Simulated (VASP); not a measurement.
# SnO2 (P4_2/mnm) in VASP: dielectric tensor with r2SCAN

Aim: the dielectric tensor of SnO2 with r2SCAN.

Everything below comes from runs of VASP 6.6.1. Logs are shortened: lines on timing, memory, paths and dates and some standing lists are left out, and cuts for length are marked.

### Step 1. The cell of the first run

The structure is tetragonal, space group P4_2/mnm (No. 136). The conventional cell has a = 4.808 Å, b = 4.808 Å, c = 3.232 Å, α = 90.00°, β = 90.00°, γ = 90.00°. Sn (site symmetry mmm) has 6 O at 2.08 to 2.09 Å within 2.8 Å. Within 2.8 Å of O (site symmetry m2m) lie 3 Sn at 2.08 to 2.09 Å and 1 O at 2.63 Å.

### Step 2. Dielectric tensor, r2SCAN (strain +1.0%)

INCAR

```
ALGO = Normal
EDIFF = 1E-8
ENCUT = 520
ISIF = 2
ISMEAR = 0
KPAR = 4
LASPH = True
LCALCEPS = True
LCHARG = False
LMIXTAU = True
LREAL = False
LWAVE = False
METAGGA = R2SCAN
NELM = 80
PREC = Accurate
SIGMA = 0.01
```

KPOINTS

```
k-points
0
Gamma
  4 4 6
```

POSCAR

```
SnO2
1.0
    4.8081794617      0.0000000000      0.0000000000
    0.0000000000      4.8081794617      0.0000000000
    0.0000000000      0.0000000000      3.2320810738
Sn O
2 4
Direct
    0.0000000000      0.0000000000      0.0000000000
    0.5000000000      0.5000000000      0.5000000000
    0.3066342608      0.3066342608      0.0000000000
    0.1933657392      0.8066342608      0.5000000000
    0.8066342608      0.1933657392      0.5000000000
    0.6933657392      0.6933657392      0.0000000000
```

Potentials or basis: VASP PAW PBE potentials, release 64 (Sn_d, O).

The run is started by

```
$ cat potpaw_PBE.64/Sn_d/POTCAR potpaw_PBE.64/O/POTCAR > POTCAR
$ mpirun -np 4 vasp_std > vasp.out
```

OUTCAR:

```text
EDIFF = 1E-8
   ENCUT = 520
   ISIF = 2
   ISMEAR = 0
   LASPH = True
   LREAL = False
   METAGGA = R2SCAN
   NELM = 80
   PREC = Accurate

 ion  position               nearest neighbor table
   1  0.000  0.000  0.000-   4 2.08   5 2.08   4 2.08   5 2.08   3 2.09   6 2.09
   2  0.500  0.500  0.500-   3 2.08   6 2.08   3 2.08   6 2.08   5 2.09   4 2.09
   3  0.307  0.307  0.000-   2 2.08   2 2.08   1 2.09
   4  0.193  0.807  0.500-   1 2.08   1 2.08   2 2.09
   5  0.807  0.193  0.500-   1 2.08   1 2.08   2 2.09
   6  0.693  0.693  0.000-   2 2.08   2 2.08   1 2.09

  LATTYP: Found a simple tetragonal cell.
 ALAT       =     4.8081794617
 C/A-ratio  =     0.6722047502

  Lattice vectors:

 A1 = (   4.8081794617,   0.0000000000,   0.0000000000)
 A2 = (   0.0000000000,   4.8081794617,   0.0000000000)
 A3 = (   0.0000000000,   0.0000000000,   3.2320810738)

Analysis of symmetry for initial positions (statically):
=====================================================================
 Subroutine PRICEL returns:
 Original cell was already a primitive cell.

 Routine SETGRP: Setting up the symmetry group for a
 simple tetragonal supercell.

 Subroutine GETGRP returns: Found 16 space group operations
 (whereof  8 operations were pure point group operations)
 out of a pool of 16 trial point group operations.

The static configuration has the point symmetry D_2h.
 The point group associated with its full space group is D_4h.

Analysis of symmetry for dynamics (positions and initial velocities):
=====================================================================
 Subroutine PRICEL returns:
 Original cell was already a primitive cell.

 Routine SETGRP: Setting up the symmetry group for a
 simple tetragonal supercell.

 Subroutine GETGRP returns: Found 16 space group operations
 (whereof  8 operations were pure point group operations)
 out of a pool of 16 trial point group operations.

The dynamic configuration has the point symmetry D_2h.
 The point group associated with its full space group is D_4h.

 Subroutine INISYM returns: Found 16 space group operations
 (whereof  8 operations are pure point group operations),
 and found     1 'primitive' translations

[... 156 lines left out ...]
 cond. band min:   10000.0000000000   @ k =   0.0000   0.0000   0.0000
 fundamental gap:   9994.7855060499
 Fermi energy:         5.2849656896

 k-point     1 :       0.0000    0.0000    0.0000
  band No.  band energies     occupation
      1     -16.4691      2.00000
      2     -15.6353      2.00000
      3     -15.3859      2.00000
      4     -15.3859      2.00000
      5     -15.3655      2.00000
      6     -15.3095      2.00000
[... 805 lines left out ...]
     30   10000.0000      0.00000
     31   10000.0000      0.00000

------------------------ aborting loop because EDIFF is reached ----------------------------------------

            Ionic dipole moment: p[ion]=(   -33.65726   -33.65726   -42.01705 ) |e| Angst

 Total electronic dipole moment: p[elc]=(    -4.80818     4.80818    -3.21830 ) |e| Angst

 MACROSCOPIC STATIC DIELECTRIC TENSOR (including local field effects)
 ------------------------------------------------------
           4.004220     0.000000     0.000000
           0.000000     4.004220     0.000000
           0.000000     0.000000     4.337820
 ------------------------------------------------------

 PIEZOELECTRIC TENSOR (including local field effects) (e Angst)
          XX          YY          ZZ          XY          YZ          ZX
  --------------------------------------------------------------------------------
  x     0.00000     0.00000     0.00000     0.00000     0.00000     0.00000
  y     0.00000     0.00000     0.00000     0.00000     0.00000     0.00000
  z     0.00000     0.00000     0.00000     0.00000     0.00000     0.00000

 PIEZOELECTRIC TENSOR (including local field effects) (C/m^2)
          XX          YY          ZZ          XY          YZ          ZX
  --------------------------------------------------------------------------------
  x     0.00000     0.00000     0.00000     0.00000     0.00000     0.00000
  y     0.00000     0.00000     0.00000     0.00000     0.00000     0.00000
  z     0.00000     0.00000     0.00000     0.00000     0.00000     0.00000

 BORN EFFECTIVE CHARGES (including local field effects) (in |e|, cummulative output)
 ---------------------------------------------------------------------------------
 ion    1
    1     4.09830     0.44198     0.00000
    2     0.44198     4.09830     0.00000
    3     0.00000     0.00000     4.46808
 ion    2
    1     4.09830    -0.44198     0.00000
    2    -0.44198     4.09830     0.00000
    3     0.00000     0.00000     4.46808
 ion    3
    1    -2.04915    -0.68646     0.00000
    2    -0.68646    -2.04915     0.00000
    3     0.00000     0.00000    -2.23404
 ion    4
    1    -2.04915     0.68646     0.00000
    2     0.68646    -2.04915     0.00000
    3     0.00000     0.00000    -2.23404
 ion    5
    1    -2.04915     0.68646     0.00000
    2     0.68646    -2.04915     0.00000
    3     0.00000     0.00000    -2.23404
 ion    6
    1    -2.04915    -0.68646     0.00000
    2    -0.68646    -2.04915     0.00000
    3     0.00000     0.00000    -2.23404

  FORCE on cell =-STRESS in cart. coord.  units (eV):
  Direction    XX          YY          ZZ          XY          YZ          ZX
  --------------------------------------------------------------------------------------
  -------------------------------------------------------------------------------------
  Total       -2.1274698     -2.1274698     -2.6130659      0.0000000      0.0000000      0.0000000
  in kB      -45.6173874    -45.6173874    -56.0295798      0.0000000      0.0000000      0.0000000
  external PRESSURE =     -49.0881182 kB  Pullay stress =       0.0000000 kB

 VOLUME and BASIS-vectors are now :
 -----------------------------------------------------------------------------
  energy-cutoff  :      520.00
  volume of cell :       74.72
      direct lattice vectors                 reciprocal lattice vectors
     4.808179462  0.000000000  0.000000000     0.207978926  0.000000000  0.000000000
     0.000000000  4.808179462  0.000000000     0.000000000  0.207978926  0.000000000
     0.000000000  0.000000000  3.232081074     0.000000000  0.000000000  0.309398179

 POSITION                                       TOTAL-FORCE (eV/Angst)
 -----------------------------------------------------------------------------------
      0.00000      0.00000      0.00000         0.000000     -0.000000      0.000000
      2.40409      2.40409      1.61604         0.000000     -0.000000      0.000000
      1.47435      1.47435      0.00000        -0.020460     -0.020460     -0.000000
      0.92974      3.87844      1.61604         0.020460     -0.020460     -0.000000
      3.87844      0.92974      1.61604        -0.020460      0.020460      0.000000
      3.33383      3.33383      0.00000         0.020460      0.020460      0.000000
 -----------------------------------------------------------------------------------
    total drift:                                0.000000      0.000000      0.000000

  FREE ENERGIE OF THE ION-ELECTRON SYSTEM (eV)
  ---------------------------------------------------
  free  energy   TOTEN  =       -84.5724644800 eV

  energy  without entropy=      -84.5724644800  energy(sigma->0) =      -84.57246448
```

OSZICAR:

```text
N       E                     dE             d eps       ncg     rms          rms(c)
DAV:   1     0.615909090258E+03    0.61591E+03   -0.26935E+04  1589   0.264E+03
DAV:   2     0.319212401127E+00   -0.61559E+03   -0.59391E+03  1702   0.706E+02
[... 13 lines left out ...]
DMP:  10    -0.845724643084E+02   -0.19541E-06   -0.13255E-06   744   0.182E-06   0.288E-06
DMP:  11    -0.845724643983E+02   -0.89877E-07   -0.59631E-07   744   0.897E-07   0.114E-06
DMP:  12    -0.845724644391E+02   -0.40754E-07   -0.32270E-07   744   0.529E-07   0.536E-07
DMP:  13    -0.845724644617E+02   -0.22621E-07   -0.17116E-07   744   0.265E-07   0.313E-07
DMP:  14    -0.845724644734E+02   -0.11701E-07   -0.91900E-08   744   0.146E-07   0.162E-07
DMP:  15    -0.845724644800E+02   -0.65766E-08   -0.51982E-08   744   0.787E-08   0.987E-08
   1 F= -.84572464E+02 E0= -.84572464E+02  d E =-.158831E-25
```

Wall time 32 min (4 MPI ranks of Oxide Virtual Turin-like, shared host); peak memory 0.42 GiB.

What came out:

| Property | Result |
| --- | --- |
| Band gap on the k mesh | 1.45 eV |
| Electronic dielectric tensor (diagonal) | 4.00, 4.00, 4.34 |
| Born charges (mean of the diagonal) | Sn +4.22; O -2.11 e |

Electronic dielectric tensor:
```
4.00 0.00 0.00
0.00 4.00 0.00
0.00 0.00 4.34
```

Born effective charge tensors (e):
atom 1, Sn
```
4.10 0.44 0.00
0.44 4.10 0.00
0.00 0.00 4.47
```
atom 2, Sn
```
 4.10 -0.44  0.00
-0.44  4.10  0.00
 0.00  0.00  4.47
```
atom 3, O
```
-2.05 -0.69  0.00
-0.69 -2.05  0.00
 0.00  0.00 -2.23
```
atom 4, O
```
-2.05  0.69  0.00
 0.69 -2.05  0.00
 0.00  0.00 -2.23
```
atom 5, O
```
-2.05  0.69  0.00
 0.69 -2.05  0.00
 0.00  0.00 -2.23
```
atom 6, O
```
-2.05 -0.69  0.00
-0.69 -2.05  0.00
 0.00  0.00 -2.23
```

Dipole moments of the cell (e·Å, modulo the quantum; the electronic one includes what the last applied field induces): ionic -33.657, -33.657, -42.017; electronic -4.808, 4.808, -3.218

Caveat: the cell differs from its parent crystal (strain +1.0%); the structure was generated, so it needn't be the stable form of SnO2; the PAW data sets were made with another functional, which shifts forces and pressure a little; spin-orbit coupling is left out, which moves the levels of the heavy elements.

Where the log of VASP gives a gap of about 10000 eV, its empty bands hold a placeholder energy. The results here don't use that gap.

Refining the calculation:

There is a warning in the output of the VASP run above:

```
One or more components of EFIELD_PEAD are too large for comfort. In
all probability, you are too near to the onset of Zener tunneling.
Possible SOLUTIONS:
) Choose a smaller electric field.
) Use a less dense grid of k-points.
```

The finite field is too strong for this gap and k mesh. Near the onset of Zener tunnelling the polarised state is no longer stable, and the response needn't be linear. A weaker field also needs a tight EDIFF, as the signal shrinks with it.

So the calculation was run again with this line in the INCAR, all else as before:

```
EFIELD_PEAD = 0.002 0.002 0.002
```

The warning no longer appears.

|  | first run | second run |
| --- | --- | --- |
| electronic dielectric constant, mean of the diagonal | 4.12 | 4.09 |
| largest Born charge in size, mean of the diagonal (e) | 4.22 | 4.22 |

Here the values hardly move, which could only be known by checking.

Both runs used VASP 6.6.1, the later one in a build with local bug fixes. The second took 18 min on one core of an Intel Xeon 6975P-C, on a shared host.
